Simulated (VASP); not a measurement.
The system is SiB.

```
Si B
1.0
     2.79069    0.00000    0.00000
     0.00000    2.79069    0.00000
     0.00000    0.00000    2.79069
Si B
1 1
Direct
  0.00000 0.00000 0.00000
  0.50000 0.50000 0.50000
```

The cell was built by a generator and needn't be a form met in nature.

```yaml
Program: VASP 6.6.1
Task: relaxation of cell and atoms
Functional: PBE
Potentials_or_basis: VASP PAW PBE potentials, release 64 (Si, B)
Cutoff: 520 eV
k_mesh: 7 × 7 × 7
Occupations: gaussian, width 0.15 eV
Spin: no spin polarisation
```

At the start: pressure -7.8 GPa; volume 10.87 Å³/atom.

Where does the relaxation end?

Over 3 steps the energy falls by 17.2 meV/atom and the volume is 10.19 Å³/atom (-6.2 %); space group Pm-3m (No. 221, to 0.05 Å).

The path:
| step | energy change (eV) | largest force (eV/Å) | pressure (GPa) | volume (Å³) |
| --- | --- | --- | --- | --- |
| 1 | 0.0000 | 0.0000 | -7.79 | 21.73 |
| 2 | -0.0327 | 0.0000 | 1.89 | 20.11 |
| 3 | -0.0344 | 0.0000 | 0.05 | 20.39 |

Final structure:
```
CELL_PARAMETERS angstrom
2.73173 0.00000 0.00000
0.00000 2.73173 0.00000
0.00000 0.00000 2.73173
ATOMIC_POSITIONS crystal
Si 0.00000 0.00000 0.00000
B 0.50000 0.50000 0.50000
```

Cost: the PBE cell relaxation behind this (2 atoms in its input) took 1.4 s of wall time on 2 MPI ranks of Intel Xeon 6975P-C (Granite Rapids). The command was `mpirun -np 2 vasp_std > vasp.out`. The host was shared with other jobs.

Checking the settings:

There is a warning in the output of the VASP run above:

```
Your highest band is occupied at some k-points! Unless you are
performing a calculation for an insulator or semiconductor, without
unoccupied bands, you have included TOO FEW BANDS!! Please increase
the parameter NBANDS in file INCAR to ensure that the highest band
is unoccupied at all k-points. It is always recommended to include
a few unoccupied bands to accelerate the convergence of
molecular-dynamics runs (even for insulators or semiconductors),
since the presence of unoccupied bands improves wavefunction
prediction and helps to suppress 'band-crossings'.
```

With 7 bands the highest one wasn't always empty. A run without an empty band can't tell whether further states should be occupied, and if they should, its results are off.

The run was repeated with this line in the INCAR, and nothing else changed:

```
NBANDS = 13
```

The warning no longer appears.

|  | first run | second run |
| --- | --- | --- |
| relaxed volume per atom (Å³) | 10.19 | 10.19 |
| relaxed length of the first cell vector (Å) | 2.732 | 2.732 |

Here the values hardly move, which could only be known by checking.

Both runs used VASP 6.6.1, the later one in a build with local bug fixes. The second took 2.8 s on one core of an Intel Xeon 6975P-C, on a shared host.
